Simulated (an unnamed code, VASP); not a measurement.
**TiTe2: VASP beside the unnamed code**

Aim: how closely do two programs agree when they are given the same cell, functional and k mesh? The cell is taken from a series of runs on this material, whose earlier steps may have relaxed, scaled, displaced or heated it; both programs get it as it stands.

Calculated with the unnamed code; plane waves, with VASP 6.6.1 beside it; PBE.

**1. Starting point**

The cell holds 3 atoms: 1 Ti and 2 Te. Cell: a = 3.710 Å, b = 3.739 Å, c = 31.000 Å, α = 90.0°, β = 90.0°, γ = 119.8°. Vacuum lies along c.

Structure file:

```cif
data_structure
_symmetry_space_group_name_H-M 'P 1'
_symmetry_Int_Tables_number 1
_cell_length_a 3.7104
_cell_length_b 3.7385
_cell_length_c 31.0000
_cell_angle_alpha 90.000
_cell_angle_beta 90.000
_cell_angle_gamma 119.751
_cell_volume 373.33
loop_
_atom_site_label
_atom_site_type_symbol
_atom_site_fract_x
_atom_site_fract_y
_atom_site_fract_z
_atom_site_occupancy
Ti1 Ti 0.33405 0.66810 0.32258 1
Te2 Te 0.66631 0.33262 0.38037 1
Te3 Te 0.66631 0.33262 0.26479 1
```

**2. The unnamed code: zone-centre phonons, PBE, pair 1**

The unnamed code runs on its PAW soft_1 files.

Second derivatives magnify differences that forces hide, and they need a tight electronic threshold.

Contents of input.yaml:

```yaml
crystal:
  lattice:
    - [3.7103899003, 0.0, 0.0]
    - [-1.8551949501, 3.2457494057, 0.0]
    - [0.0, 0.0, 31.0]
  atoms:
    - { symbol: Ti, position: [0.3340495073, 0.6680990146, 0.3225806452] }
    - { symbol: Te, position: [0.6663085797, 0.3326171593, 0.3803736769] }
    - { symbol: Te, position: [0.6663085797, 0.3326171593, 0.2647876134] }
  periodic: [true, true, false]
kpoints:
  mp_grid: { grid: [12, 12, 1] }
hamiltonian:
  xc: pbe
  pseudopotentials: { kind: paw, paw: { folder: soft_1 } }
scf:
  occupations: { method: gaussian, width: 0.01 }
output:
  eigenvalues: true
phonons:
  method: dfpt
```

Command:

```sh
$ dft run input.yaml --threads 4 --pin off --max-ram 16384MiB --backend cpu --events-out ev --progress --plain --runs-dir out
```

Numbers of over 12 decimals in the logs are rounded to 6 here.

The program printed:

```text
Warning: crystal.symmetry: narrowed to the stabiliser of the run's FFT grids — unitary ops 4 → 2. A phonons.method: dfpt run fills in the rows of the dynamical matrix that it does not solve by its symmetry operations, which is exact only for operations that map its FFT grids onto themselves: filled in by any other, the frequencies could depend on the order in which like atoms are typed, or, by more than the grids' own error, on where the crystal sits among the grids' points. Excluded: 2 operations. The run can therefore solve more perturbations, solve them on more k-points, or both, and cost more. [rest of the remark cut]
Engine: dft, aarch64-unknown-linux-gnu
Pseudopotentials: kind: paw
Pseudopotential: Ti, paw, valence charge 12, recommended cutoff 420 eV (normal), soft_1/Ti.paw
Pseudopotential: Te, paw, valence charge 16, recommended cutoff 420 eV (normal), soft_1/Te.paw
Functional definition: PBE
  parameter kappa = 0.804
  parameter beta = 0.066725
  exchange = pbe_x(kappa = kappa, mu = beta*pi^2/3)
  correlation = pbe_c(beta = beta)
Crystal: 3 atoms, lattice volume = 373.333 Å³
Basis set: ecut = 420 eV, 7355 PW (Γ), exchange–correlation on 50×50×432 points (8 copies of the dense FFT grid, shifted against one another)
Bands: 27, of which v1, the nominal top of the filled ones, is band 22 counted from 1 (21 counted from 0)
Symmetry: 4 space group operations
k-points: 43 of 144 (irreducible under 2 space group operations, time reversal used)
Non-local potential: Ti, projectors of the file, l = 0: 3, l = 1: 2, l = 2: 3, l = 3: 1
Non-local potential: Te, projectors of the file, l = 0: 2, l = 1: 2, l = 2: 2, l = 3: 1
PAW form: soft (Blöchl's): semilocal exchange-correlation on the pseudo side does not see the compensation charge
PAW one-centre angular grid: Ti, 590 points (default); XC on 64 Gauss nodes
PAW one-centre angular grid: Te, 590 points (default); XC on 64 Gauss nodes
Initial density: superposition of atomic densities (neutral atoms: chi_scale 0, normalization atom)
Initial wavefunctions: pseudopotential atomic-orbital guess
Functional: x = pbe(κ = 0.804, μ = 0.219515), c = pbe(β = 0.066725)
SCF iter   1: F=—  HF=-16461.810819 eV  |F-HF|=—  |Δ(HF+E_count)|=         —  Δρ=1.45e-2  dr2=1.37e0  ethr=3.10e-3  ⟨swp⟩=16.2  Hψ=8488  notcnv=0
preconditioner: auto → Resta (q_TF=auto, 1.910 Å⁻¹)  ε∞=2.6  [insulator: Δε(μ)=0.070 eV  Ē_g=6.163 eV  σ=0.010 eV  W_gap=1.00  n_scr=18 (ndim 8)  ℏωp=7.7 eV  f_vac=0.744  D(μ)=0.00/eV (n_scr^D=0)  ε∞_Penn≈2.6  vacuum switching on, ρ_ref=2.8e-3 e/Å³]
SCF iter   2: F=—  HF=-16461.586723 eV  |F-HF|=—  |Δ(HF+E_count)|=   2.24e-1  Δρ=9.41e-3  dr2=4.39e-1  ethr=3.10e-3  ⟨swp⟩=3.3  Hψ=2204  notcnv=0  defer=41
SCF iter   3: F=—  HF=-16461.711003 eV  |F-HF|=—  |Δ(HF+E_count)|=   1.24e-1  Δρ=1.51e-2  dr2=2.00e0  ethr=9.98e-4  ⟨swp⟩=3.8  Hψ=2293  notcnv=0  defer=41  recentre
SCF iter   4: F=—  HF=-16461.544499 eV  |F-HF|=—  |Δ(HF+E_count)|=   1.67e-1  Δρ=3.06e-3  dr2=6.13e-2  ethr=9.98e-4  ⟨swp⟩=3.5  Hψ=1915  notcnv=0  defer=42
SCF iter   5: F=—  HF=-16461.543187 eV  |F-HF|=—  |Δ(HF+E_count)|=   1.31e-3  Δρ=4.23e-4  dr2=6.10e-4  ethr=1.39e-4  ⟨swp⟩=2.9  Hψ=1884  notcnv=0  defer=42
SCF iter   6: F=—  HF=-16461.543549 eV  |F-HF|=—  |Δ(HF+E_count)|=   3.62e-4  Δρ=2.61e-4  dr2=2.97e-4  ethr=1.39e-6  ⟨swp⟩=3.4  Hψ=2758  notcnv=0  defer=42
SCF iter   7: F=—  HF=-16461.543609 eV  |F-HF|=—  |Δ(HF+E_count)|=   5.93e-5  Δρ=7.00e-5  dr2=1.62e-5  ethr=6.74e-7  ⟨swp⟩=2.4  Hψ=1443  notcnv=0  defer=42
SCF iter   8: F=—  HF=-16461.543611 eV  |F-HF|=—  |Δ(HF+E_count)|=   2.24e-6  Δρ=4.35e-5  dr2=3.68e-6  ethr=3.69e-8  ⟨swp⟩=3.3  Hψ=1924  notcnv=0  defer=42
SCF iter   9: F=—  HF=-16461.543672 eV  |F-HF|=—  |Δ(HF+E_count)|=   6.15e-5  Δρ=9.13e-6  dr2=2.33e-7  ethr=8.36e-9  ⟨swp⟩=3.0  Hψ=2368  notcnv=0  defer=42
SCF iter  10: F=—  HF=-16461.543672 eV  |F-HF|=—  |Δ(HF+E_count)|=   3.27e-8  Δρ=5.18e-6  dr2=8.88e-8  ethr=5.29e-10  ⟨swp⟩=3.6  Hψ=2456  notcnv=0  defer=42
SCF iter  11: F=—  HF=-16461.543672 eV  |F-HF|=—  |Δ(HF+E_count)|=   4.21e-9  Δρ=2.89e-6  dr2=6.09e-8  ethr=2.02e-10  ⟨swp⟩=3.0  Hψ=2111  notcnv=0  defer=42
SCF iter  12: F=—  HF=-16461.543672 eV  |F-HF|=—  |Δ(HF+E_count)|=   6.55e-9  Δρ=6.60e-7  dr2=3.61e-9  ethr=1.38e-10  ⟨swp⟩=2.3  Hψ=1497  notcnv=0  defer=42
SCF iter  13: F=—  HF=-16461.543672 eV  |F-HF|=—  |Δ(HF+E_count)|=  8.08e-10  Δρ=3.78e-7  dr2=1.02e-9  ethr=8.21e-12  ⟨swp⟩=2.4  Hψ=1597  notcnv=0  defer=42
SCF iter  14: F=—  HF=-16461.543672 eV  |F-HF|=—  |Δ(HF+E_count)|=  1.20e-10  Δρ=8.53e-8  dr2=5.08e-11  ethr=2.32e-12  ⟨swp⟩=3.0  Hψ=1640  notcnv=0  defer=42
SCF iter  15: F=-16461.543672 eV  HF=-16461.543672 eV  |F-HF|=1.38e-10  |Δ(HF+E_count)|=  3.64e-11  Δρ=7.62e-9  dr2=6.22e-13  ethr=1.00e-12  ⟨swp⟩=20.1  Hψ=8293  notcnv=0
SCF 1 converged in 15 iterations: F = -16461.543672 eV  dr2 = 6.22e-13
  greatest PAW one-centre occupation: 0.999 electrons in one spin orbital (limit 2), on the Ti atom at site 0 (counted from 0), in its partial waves of l = 0
DFPT response loops at Γ: preconditioner auto → none (the input reference at scf.mixing.eps_inf says where Resta's filter doesn't serve); β = 0.50; Broyden in place of MSR1
SCF converged after 15 iterations
Free energy (F): -16461.543672 eV
Harris-Foulkes:  -16461.543672 eV  (|F-HF|=1.38e-10)
Internal energy: -16461.543672 eV  (E = F + TS)
E sigma→0 (E₀):  -16461.543672 eV
Fermi energy:    -5.184937 eV
--- Per-component energies (eV) ---
  E_band       = -1330.447425
  E_kinetic    = 623.969155
  E_local      = -89920.454909  (includes V_loc(G=0)·N_el)
  E_nonlocal   = 193.621627
  E_hartree    = 44544.182421
  E_xc         = -360.262158
  E_vxc        = -348.210590  (∫ρ·V_xc dr)
  E_paw        = -10385.883124  (= ΣΔE_a)
  E_vpaw       = -967.737771  (= ΣTr[D̂ρ^β])
  E_aug_tail   = 0.000108  (compensation charges beyond the density's cutoff)
  E_ewald      = 38843.283210
  E_smearing   = -0.000000  (= −TS)
  E_closure    = -0.000000  (closes the sum)
  Σ components = -16461.543672   (vs F -16461.543672, Δ=0.00e0)
--- Band table (eV; the first three rows and the last of 43) ---
  k-point 0: bands = [... 18 lower, -6.0199, -5.9587, -5.2908, -5.2335, -4.4267, -2.4616, -2.4291, -2.3454, ... 1 higher]
  k-point 1: bands = [... 18 lower, -6.2715, -5.9264, -5.4004, -5.3440, -4.4581, -2.7398, -2.6918, -2.4187, ... 1 higher]
  k-point 2: bands = [... 18 lower, -6.5429, -5.8389, -5.7367, -5.6142, -4.5948, -3.1524, -3.0461, -2.7582, ... 1 higher]
  k-point 42: bands = [... 18 lower, -7.8338, -7.3427, -7.2194, -5.9063, -4.6902, -3.4547, -3.3431, -2.9358, ... 1 higher]
--- Phonons (Γ-DFPT): 9 representative perturbations + reference, on 43 of 144 k-points (Σ response iterations 34) ---
  ASR residual: 4.302e-5 → 0.000e0 eV/Å²; symmetrization residual: 1.197e-5 eV/Å²
  The last average, over the group as it would stand without the narrowing to the FFT grids, took up to 4.168e-6 eV/Å² of the zone centre's force constants
  ASR residual per site (eV/Å²): 4.30e-5 2.22e-5 2.06e-5
  Γ frequencies (cm⁻¹): 0.00 0.00 0.00 57.01 58.90 147.46 179.15 187.64 258.94
  non-analytic LO–TO correction: not included (Born effective charges unavailable; polar crystals: no LO–TO splitting at Γ)
```

Elapsed: 2 min, on 4 threads of Arm Neoverse V1, shared host; peak memory 1.8 GiB.

[end of part 1 of 3]

[Lines on the potential files, build, host, timing and source positions are cut from VASP's logs without a mark.]

[Logs are printed without paths, hosts, clocks, repeated set-up lines and the standing remarks that a program may print on its own settings, such as how far it seeks lower states.]

[Hosts, paths, dates, database ids (printed as entryN), source tags and the programs' standing remarks are cut or masked in the printed files.]

[VASP runs that did not converge can be left out without a line of their own.]
